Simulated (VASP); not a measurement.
Wanted: the native input for a VASP 6.6.1 run.

```yaml
Task: dielectric tensor
Functional: r2SCAN
Potentials_or_basis: VASP PAW PBE potentials, release 64 (B, P)
Cutoff: 520 eV
k_mesh: 8 × 8 × 8
Occupations: gaussian, width 0.01 eV
Spin: no spin polarisation
Dipole_correction: no
Further_INCAR_settings: ALGO = Normal; EDIFF = 1e-08
```

The structure of BP lies in POSCAR:

```
BP
1.0
    0.0000000000      2.2683156780      2.2683156780
    2.2683156780      0.0000000000      2.2683156780
    2.2683156780      2.2683156780      0.0000000000
B P
1 1
Direct
    0.0000000000      0.0000000000      0.0000000000
    0.2500000000      0.2500000000      0.2500000000
```

The input as run:

INCAR

```
PREC     = Accurate       # precision mode
ENCUT    = 520            # plane-wave cutoff, eV
EDIFF    = 1E-8           # SCF threshold, eV
ISMEAR   = 0              # smearing method
SIGMA    = 0.01           # smearing width, eV
LREAL    = F              # projectors in reciprocal space
LASPH    = T              # aspherical terms in the spheres
NELM     = 100            # most SCF steps
ALGO     = Normal         # electronic algorithm
ISIF     = 2              # what is computed and relaxed
LWAVE    = F              # write WAVECAR
LCHARG   = F              # write CHGCAR
METAGGA  = R2SCAN         # meta-GGA
LMIXTAU  = T            
LCALCEPS = T
```

KPOINTS

```
regular mesh
0
Gamma
  8 8 8
```

Potentials or basis: VASP PAW PBE potentials, release 64 (B, P).

Launch:

```console
$ cat potpaw_PBE.64/B/POTCAR potpaw_PBE.64/P/POTCAR > POTCAR
$ mpirun -np 1 vasp_std > vasp.out
```

It gave:

The band gap on the k mesh is 1.48 eV, indirect (least direct gap 3.64 eV), the electronic dielectric tensor (diagonal) is 8.63 and the born charges (mean of the diagonal) is B -0.44; P +0.44 e.

It took 12 min on 1 thread of Intel Xeon 6975P-C (shared host), peak memory 0.26 GiB.

Refining the calculation:

There is a warning in the output of the VASP run above:

```
One or more components of EFIELD_PEAD are too large for comfort. In
all probability, you are too near to the onset of Zener tunneling.
Possible SOLUTIONS:
) Choose a smaller electric field.
) Use a less dense grid of k-points.
```

The finite field is too strong for this gap and k mesh. Near the onset of Zener tunnelling the polarised state is no longer stable, and the response needn't be linear. A weaker field also needs a tight EDIFF, as the signal shrinks with it.

So the calculation was run again with this line in the INCAR, and nothing else changed:

```
EFIELD_PEAD = 0.002 0.002 0.002
```

The warning no longer appears.

|  | first run | second run |
| --- | --- | --- |
| electronic dielectric constant, mean of the diagonal | 8.63 | 8.54 |

With the change the dielectric constant falls by 0.09 (1.0 %). The weaker field's signal is nearer the noise of the electronic convergence, so the difference is a guide to the uncertainty rather than a correction.

Both runs used VASP 6.6.1, the later one in a build with local bug fixes that don't change this comparison. The second took 6.1 min on one core of an Intel Xeon Platinum 8375C, on a shared host.
